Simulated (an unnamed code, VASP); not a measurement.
## Cs2AlGaC6N6 in VASP and in the unnamed code

Contents of INCAR:

```
SYSTEM = Cs2AlGaC6N6
PREC = Accurate
ENCUT = 1330
EDIFF = 1E-6
ISMEAR = 0
SIGMA = 0.1
LREAL = Auto
LASPH = .True.
NELM = 120
ALGO = Normal
ISIF = 2
LWAVE = .False.
LCHARG = .False.
GGA = PE
NBANDS = 58
GGA_COMPAT = .False.
```

File KPOINTS:

```
Automatic mesh
0
Gamma
  4 4 4
  0 0 0
```

Contents of POSCAR:

```
Cs2AlGaC6N6
1.0
    0.0000000000      5.0285000000      5.0285000000
    5.0285000000      0.0000000000      5.0285000000
    5.0285000000      5.0285000000      0.0000000000
Cs Al Ga C N
2 1 1 6 6
Direct
    0.2500000000      0.2500000000      0.2500000000
    0.7500000000      0.7500000000      0.7500000000
    0.5000000000      0.5000000000      0.5000000000
    0.0000000000      0.0000000000      0.0000000000
    0.8114745900      0.1885254100      0.1885254100
    0.1885254100      0.8114745900      0.1885254100
    0.1885254100      0.1885254100      0.8114745900
    0.1885254100      0.8114745900      0.8114745900
    0.8114745900      0.1885254100      0.8114745900
    0.8114745900      0.8114745900      0.1885254100
    0.6951377200      0.3048622800      0.3048622800
    0.3048622800      0.6951377200      0.3048622800
    0.3048622800      0.3048622800      0.6951377200
    0.3048622800      0.6951377200      0.6951377200
    0.6951377200      0.3048622800      0.6951377200
    0.6951377200      0.6951377200      0.3048622800
```

Input for the unnamed code:

```yaml
crystal:
  lattice:
    - [0.0, 5.0285, 5.0285]
    - [5.0285, 0.0, 5.0285]
    - [5.0285, 5.0285, 0.0]
  atoms:
    - { symbol: Cs, position: [0.25, 0.25, 0.25] }
    - { symbol: Cs, position: [0.75, 0.75, 0.75] }
    - { symbol: Al, position: [0.5, 0.5, 0.5] }
    - { symbol: Ga, position: [0.0, 0.0, 0.0] }
    - { symbol: C, position: [0.81147459, 0.18852541, 0.18852541] }
    - { symbol: C, position: [0.18852541, 0.81147459, 0.18852541] }
    - { symbol: C, position: [0.18852541, 0.18852541, 0.81147459] }
    - { symbol: C, position: [0.18852541, 0.81147459, 0.81147459] }
    - { symbol: C, position: [0.81147459, 0.18852541, 0.81147459] }
    - { symbol: C, position: [0.81147459, 0.81147459, 0.18852541] }
    - { symbol: "N", position: [0.69513772, 0.30486228, 0.30486228] }
    - { symbol: "N", position: [0.30486228, 0.69513772, 0.30486228] }
    - { symbol: "N", position: [0.30486228, 0.30486228, 0.69513772] }
    - { symbol: "N", position: [0.30486228, 0.69513772, 0.69513772] }
    - { symbol: "N", position: [0.69513772, 0.30486228, 0.69513772] }
    - { symbol: "N", position: [0.69513772, 0.69513772, 0.30486228] }
basis:
  ecutwfc: 420
kpoints:
  mp_grid: { grid: [4, 4, 4] }
hamiltonian:
  xc: pbe
scf:
  occupations: { method: gaussian, width: 0.1 }
  lower_state_search: "off"
output:
  forces: true
  stress: true
  eigenvalues: true
```

Alike in both runs: task single point; functional PBE; k mesh 4 × 4 × 4; occupations gaussian, width 0.1 eV; no spin polarisation.

|  | VASP | unnamed code |
| --- | --- | --- |
| version | VASP 6.6.1 | unnamed code |
| potentials or method | VASP PAW PBE potentials, release 64 (Cs_sv, Al, Ga_d, C_h, N_h) | scalar-relativistic, plane waves, PAW |
| plane-wave cutoff (eV) | 1330 | 420 |
| valence electrons in the cell | 88 | 88 |

|  | VASP | unnamed code | unnamed code less VASP |
| --- | --- | --- | --- |
| gap on the k mesh at the Fermi level (eV) | none | none | - |
| pressure (GPa) | 12.6 | 13.0 | +0.40 |
| rms of the force components (eV/Å) | 0.988 | 0.986 | -0.0022 |

Atom by atom the forces differ by 0.016 eV/Å (rms over components). A gap of «none» marks a metal or a gap that the smearing closes.

Spin-orbit coupling is off throughout.

Checking the settings:

A setting needs another look in the VASP run above. LREAL = Auto evaluates the projectors on a real-space grid. That approximation is meant to save time in large cells, and LREAL = .FALSE. avoids its error.

The run was repeated with this line in the INCAR, and nothing else changed:

```
LREAL = .FALSE.
```

|  | first run | second run |
| --- | --- | --- |
| energy per atom, σ → 0 (eV) | -6.9135 | -6.9113 |
| pressure (GPa) | 12.60 | 12.86 |
| largest force on an atom (eV/Å) | 2.332 | 2.329 |

With the change the pressure rises by 0.26 GPa and the energy per atom rises by 0.0022 eV. As far as this setting goes, the second run's values are the better ones. The other settings and the input cell are as before, and weren't tested.

Both runs used VASP 6.6.1, the later one in a build with local bug fixes that don't change this comparison.

Command lines:

- VASP: `mpirun -np 1 vasp_std > vasp.out`
- unnamed code: `dft run input.yaml --threads 1 --pin off --max-ram 2560MiB --backend cpu --events-out ev --progress --plain --runs-dir out`
